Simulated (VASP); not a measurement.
# LaAl14 (a cell with a defect) in VASP: relaxation of the atoms with PBE

Aim: the relaxation of the atoms of LaAl14 (a cell with a defect) with PBE.

All numbers are computed with VASP 6.6.1; they aren't measurements. Logs are shortened: lines on timing, memory, paths and dates and some standing lists are left out, and cuts for length are marked.

## (1) The cell of the first run

The cell holds a defect, 15 atoms: a = 7.034 Å, b = 7.034 Å, c = 7.034 Å, α = 109.47°, β = 109.47°, γ = 109.47°.

## (2) Relaxation of the atoms, PBE

INCAR

```
  PREC = Accurate
  ENCUT = 450
  EDIFF = 1E-7
  ISMEAR = -1
  SIGMA = 0.5
  LREAL = F
  LASPH = T
  NELM = 200
  ALGO = Normal
  ISIF = 2
  LWAVE = F
  LCHARG = F
  GGA = PE
  IBRION = 2
  NSW = 90
  EDIFFG = -0.02
  GGA_COMPAT = F
  NELMIN = 4
  LMAXMIX = 6
```

KPOINTS

```
Automatic mesh
0
Gamma
  3 3 3
```

POSCAR

```
LaAl14
1.0
   -4.0608520800      4.0608520800      4.0608520800
    4.0608520800     -4.0608520800      4.0608520800
    4.0608520800      4.0608520800     -4.0608520800
La Al
1 14
Direct
    0.2500000000      0.5000000000      0.2500000000
    0.0000000000      0.2500000000      0.7500000000
    0.0302007600      0.4846067600      0.4543267700
   -0.0060222900      0.7506595700      0.2468004800
    0.2372668800     -0.0353752600      0.7273463400
    0.2500000000      0.2500000000      0.5000000000
    0.2467980200      0.7506700300     -0.0060071000
    0.4726405500     -0.0547791800      0.4726509800
    0.5000000000      0.2500000000      0.2500000000
    0.4542786900      0.4845870600      0.0302309100
    0.5037869800      0.7505932400      0.7566704800
    0.7273004200     -0.0354061000      0.2372791900
    0.7500000000      0.2500000000      0.0000000000
    0.7761372600      0.5522537300      0.7760884600
    0.7566594800      0.7506026200      0.5037967000
```

Potentials or basis: VASP PAW PBE potentials, release 64 (La, Al).

Command:

```
> cat potpaw_PBE.64/La/POTCAR potpaw_PBE.64/Al/POTCAR > POTCAR
> mpirun -np 1 vasp_std > vasp.out
```

OUTCAR:

```text
PREC = Accurate
   ENCUT = 450
   EDIFF = 1E-7
   ISMEAR = -1
   LREAL = F
   LASPH = T
   NELM = 200
   ISIF = 2
   GGA = PE
   IBRION = 2
   NSW = 90
   EDIFFG = -0.02
   NELMIN = 4

 ion  position               nearest neighbor table
   1  0.250  0.500  0.250-  10 2.44   3 2.44   8 2.56   9 2.87   6 2.87   2 2.87  13 2.87  15 2.91
                            11 2.91   7 2.91   4 2.91
   2  0.000  0.250  0.750-  10 2.63  15 2.87   1 2.87  13 2.87   6 2.87   7 2.88  12 2.95   5 3.01
                            14 3.03   8 3.04   3 3.07
   3  0.030  0.485  0.454-   1 2.44  13 2.63   6 2.63   4 2.75  11 2.75   5 2.78  12 3.03   9 3.07
                             2 3.07  15 3.12   7 3.12  14 3.33
   4  0.994  0.751  0.247-  14 2.71   3 2.75   8 2.76  12 2.77   5 2.77  15 2.84   6 2.87  13 2.88
                             7 2.90   1 2.91  10 3.12
   5  0.237  0.965  0.727-   7 2.77  15 2.77   4 2.77  11 2.77   3 2.78   8 2.82   6 2.95  13 2.95
                             2 3.01   9 3.01  10 3.03
   6  0.250  0.250  0.500-   3 2.63   4 2.87   1 2.87   2 2.87   9 2.87  11 2.88   5 2.95  12 3.01
                            14 3.03   8 3.04  10 3.07
   7  0.247  0.751  0.994-  14 2.71  10 2.75   8 2.76   5 2.77  12 2.77  11 2.84   9 2.87   2 2.88
                             4 2.90   1 2.91   3 3.12
   8  0.473  0.945  0.473-   1 2.56  15 2.76  11 2.76   7 2.76   4 2.76  12 2.82   5 2.82  13 3.04
                             2 3.04   6 3.04   9 3.04
   9  0.500  0.250  0.250-  10 2.63   7 2.87   1 2.87   6 2.87  13 2.87  15 2.88  12 2.95   5 3.01
                            14 3.03   8 3.04   3 3.07
  10  0.454  0.485  0.030-   1 2.44   2 2.63   9 2.63   7 2.75  15 2.75  12 2.78   5 3.03   6 3.07
                            13 3.07  11 3.12   4 3.12  14 3.33
  11  0.504  0.751  0.757-  14 2.71   3 2.75   8 2.76  12 2.77   5 2.77   7 2.84  13 2.87   6 2.88
                            15 2.90   1 2.91  10 3.12
  12  0.727  0.965  0.237-  11 2.77   4 2.77   7 2.77  15 2.77  10 2.78   8 2.82   9 2.95   2 2.95
                            13 3.01   6 3.01   3 3.03
  13  0.750  0.250  0.000-   3 2.63  11 2.87   1 2.87   9 2.87   2 2.87   4 2.88   5 2.95  12 3.01
                            14 3.03   8 3.04  10 3.07
  14  0.776  0.552  0.776-  15 2.71   7 2.71  11 2.71   4 2.71   9 3.03   2 3.03   6 3.03  13 3.03
                             3 3.33  10 3.33
  15  0.757  0.751  0.504-  14 2.71  10 2.75   8 2.76   5 2.77  12 2.77   4 2.84   2 2.87   9 2.88
                            11 2.90   1 2.91   3 3.12

  LATTYP: Found a body centered cubic cell.
 ALAT       =     8.1217041600

  Lattice vectors:

 A1 = (  -4.0608520800,   4.0608520800,   4.0608520800)
 A2 = (   4.0608520800,  -4.0608520800,   4.0608520800)
 A3 = (   4.0608520800,   4.0608520800,  -4.0608520800)

Analysis of symmetry for initial positions (statically):
=====================================================================
 Subroutine PRICEL returns:
 Original cell was already a primitive cell.

 Routine SETGRP: Setting up the symmetry group for a
 body centered cubic supercell.

 Subroutine GETGRP returns: Found  1 space group operations
[... 146 lines left out ...]
   EFERMI =   0.00;   METHOD = LEGACY
   ISMEAR =    -1;   SIGMA  =   0.50  broadening in eV -4-tet -1-fermi 0-gaus
   EFERMI_NEDOS =   21; number of points for ismear=-14 and -15
   IALGO  =     38    algorithm
   IMIX   =      4    mixing-type and parameters
     AMIX     =   0.40;   BMIX     =  1.00
     AMIX_MAG =   1.60;   BMIX_MAG =  1.00
  volume/ion in A,a.u.               =      17.86       120.51
  Fermi-wavevector in a.u.,A,eV,Ry     =   0.953959  1.802721 12.381810  0.910037
  Thomas-Fermi vector in A             =   2.082662
   LORBIT       =      0    0 simple, 1 ext, 2 COOP (PROOUT), +10 PAW based schemes
   GGA     = PE    functional components
   LHFCALC =     F    Hartree Fock is set to
   AEXX    =    0.0000 exact exchange contribution
   IVDW    =     0    specifies the selected vdW correction
   LEPSILON=     F    determine dielectric tensor
   LRPA    =     F    only Hartree local field effects (RPA)
 conjugate gradient relaxation of ions
 non-spin polarized calculation
  energy-cutoff  :      450.00
  volume of cell :      267.86
 maximum number of plane-waves:      5825
 NGX is ok and might be reduce to    50
   NGX = 25   NGY = 25   NGZ = 25

--------------------------------------- Ionic step        1  -------------------------------------------

 number of electron      53.0000000 magnetization

 Free energy of the ion-electron system (eV)
  ---------------------------------------------------
  ext. energy  EPLUGINS =         0.00000000
  ---------------------------------------------------
  free energy    TOTEN  =       -55.12007853 eV

  energy without entropy =      -49.68120912  energy(sigma->0) =      -52.40064383

------------------------ aborting loop because EDIFF is reached ----------------------------------------

  FORCE on cell =-STRESS in cart. coord.  units (eV):
  Direction    XX          YY          ZZ          XY          YZ          ZX
  --------------------------------------------------------------------------------------
  -------------------------------------------------------------------------------------
  Total       18.4635318     12.5620013     18.4642561      0.0022108      0.0021215     -6.1220854
  in kB      110.4368117     75.1377032    110.4411439      0.0132236      0.0126891    -36.6183239
  external PRESSURE =      98.6718862 kB  Pullay stress =       0.0000000 kB
[... 128 lines left out ...]
  FREE ENERGIE OF THE ION-ELECTRON SYSTEM (eV)
  ---------------------------------------------------
  free  energy   TOTEN  =       -58.7969733294 eV

  energy  without entropy=      -53.5214317909  energy(sigma->0) =      -56.15920256

[... ionic steps 4 to 23 ...]

--------------------------------------- Ionic step       24  -------------------------------------------

 number of electron      52.9999999 magnetization

------------------------ aborting loop because EDIFF is reached ----------------------------------------
[... 93 lines left out ...]
--------------------------------------- Ionic step       26  -------------------------------------------

 number of electron      52.9999999 magnetization

 Free energy of the ion-electron system (eV)
  ---------------------------------------------------
  ext. energy  EPLUGINS =         0.00000000
  ---------------------------------------------------
  free energy    TOTEN  =       -59.71518162 eV

  energy without entropy =      -54.42482240  energy(sigma->0) =      -57.07000201

 E-fermi :   7.8225     XC(G=0): -10.0965

 val. band max:        7.8137704513   @ k =   0.3333  -0.3333   0.3333
 cond. band min:       7.8426635035   @ k =   0.3333  -0.3333   0.0000
 fundamental gap:      0.0288930522
 Fermi energy:         7.8225212279

 k-point     1 :       0.0000    0.0000    0.0000
  band No.  band energies     occupation
      1     -24.0485      2.00000
      2      -8.1693      2.00000
      3      -8.1654      2.00000
      4      -8.0660      2.00000
      5      -2.7250      2.00000
      6       0.8784      2.00000
[... 549 lines left out ...]
  FREE ENERGIE OF THE ION-ELECTRON SYSTEM (eV)
  ---------------------------------------------------
  free  energy   TOTEN  =       -59.7151816222 eV

  energy  without entropy=      -54.4248223972  energy(sigma->0) =      -57.07000201

 reached required accuracy - stopping structural energy minimisation
```

Wall time 88 min (1 thread of Intel Xeon 8259CL, shared host); peak memory 0.4 GiB.

What came out:

- Free energy: -59.7152 eV
- Energy gained by relaxing: 306.3 meV/atom
- Ionic steps: 26
- Pressure after relaxing: 5.0 GPa
- Largest force after relaxing: 0.010 eV/Å
- Band gap on the k mesh: zero (an odd number of electrons rules out a gap without spin polarisation)

Forces on the atoms (eV/Å):
```
La  -0.009  0.000 -0.005
Al  -0.001  0.007 -0.001
Al  -0.004  0.000  0.006
Al   0.002 -0.003  0.000
Al  -0.002  0.000  0.005
Al  -0.001 -0.006 -0.002
Al   0.000 -0.003  0.002
Al   0.004  0.000  0.003
Al  -0.001 -0.007 -0.001
Al   0.007  0.000 -0.006
Al   0.002  0.003  0.000
Al   0.003  0.000 -0.002
Al  -0.001  0.005 -0.002
Al   0.000  0.000  0.001
Al   0.000  0.003  0.002
```

The path:
```
step  energy change (eV)  largest force (eV/Å)  pressure (GPa)
   1              0.0000                5.0110            9.87
   2             -2.8803                2.3464            6.60
   3             -3.6769                1.0429            6.33
   4             -3.8566                0.6415            5.80
   5             -3.8574                0.6123            5.78
   6             -3.9758                0.4552            5.71
   7             -4.0123                0.4099            5.76
   8             -4.0756                0.4442            5.62
   9             -4.1856                0.5256            5.37
  10             -4.1943                0.5406            5.35
  11             -4.2634                0.3096            5.29
  12             -4.3089                0.5915            5.32
  13             -4.3728                0.5810            5.31
  14             -4.4108                0.5931            5.39
  15             -4.4845                0.4662            5.24
  16             -4.5327                0.2823            5.14
  17             -4.5719                0.1423            5.11
  18             -4.5759                0.1251            5.12
  19             -4.5862                0.0934            5.09
  20             -4.5865                0.1267            5.08
  21             -4.5924                0.0605            5.05
  22             -4.5925                0.0731            5.05
  23             -4.5947                0.0295            5.04
  24             -4.5947                0.0330            5.04
  25             -4.5951                0.0252            5.05
  26             -4.5951                0.0103            5.05
```

Final structure:
```cif
data_structure
_symmetry_space_group_name_H-M 'P 1'
_symmetry_Int_Tables_number 1
_cell_length_a 7.0336
_cell_length_b 7.0336
_cell_length_c 7.0336
_cell_angle_alpha 109.471
_cell_angle_beta 109.471
_cell_angle_gamma 109.471
_cell_volume 267.86
loop_
_atom_site_label
_atom_site_type_symbol
_atom_site_fract_x
_atom_site_fract_y
_atom_site_fract_z
_atom_site_occupancy
La1 La 0.19446 0.38899 0.19451 1
Al1 Al 0.94144 0.22996 0.68214 1
Al2 Al 0.01174 0.53399 0.52223 1
Al3 Al 0.00259 0.74788 0.25578 1
Al4 Al 0.21874 0.01464 0.79589 1
Al5 Al 0.28850 0.22996 0.54780 1
Al6 Al 0.25577 0.74789 0.00260 1
Al7 Al 0.47277 0.94554 0.47276 1
Al8 Al 0.54781 0.22996 0.28851 1
Al9 Al 0.52223 0.53398 0.01174 1
Al10 Al 0.49209 0.74789 0.74529 1
Al11 Al 0.79588 0.01467 0.21878 1
Al12 Al 0.68215 0.22996 0.94145 1
Al13 Al 0.77759 0.55521 0.77761 1
Al14 Al 0.74528 0.74789 0.49210 1
```

Levels at points of the mesh, in eV from the Fermi level:
```tsv
k point	band 22	band 23	band 24	band 25	band 26	band 27	band 28	band 29	band 30	band 31
(0.00, 0.00, 0.00)	-0.98	-0.15	0.36	0.53	0.86	1.34	1.35	1.36	1.43	1.44
```

Caveat: the k points lie up to 0.36 Å⁻¹ apart, too coarse for converged energies and pressures of a metal; the highest band isn't always empty, so the run may have too few bands; so wide a smearing shifts energies and pressures; spin-orbit coupling is left out, which moves the levels of the heavy elements.

The gap in the log of VASP goes by the Fermi energy; the results here count the filled bands.

A second look at the settings:

There is a warning in the output of the VASP run above:

```
Your highest band is occupied at some k-points! Unless you are
performing a calculation for an insulator or semiconductor, without
unoccupied bands, you have included TOO FEW BANDS!! Please increase
the parameter NBANDS in file INCAR to ensure that the highest band
is unoccupied at all k-points. It is always recommended to include
a few unoccupied bands to accelerate the convergence of
molecular-dynamics runs (even for insulators or semiconductors),
since the presence of unoccupied bands improves wavefunction
prediction and helps to suppress 'band-crossings'.
```

With 34 bands the highest one wasn't always empty. A run without an empty band can't tell whether further states should be occupied, and if they should, its results are off.

The run was repeated with this line in the INCAR, all else as before:

```
NBANDS = 48
```

The warning no longer appears.

|  | first run | second run |
| --- | --- | --- |
| energy per atom, σ → 0 (eV) | -3.8047 | -3.7984 |
| pressure (GPa) | 5.05 | 5.16 |

With the change the energy per atom rises by 0.0063 eV. As far as this setting goes, the second run's values are the better ones. The other settings and the input cell are as before, and weren't tested.

Both runs used VASP 6.6.1, the later one in a build with local bug fixes that don't change this comparison. The second took 38 min on one core of an Intel Xeon 6975P-C, on a shared host.
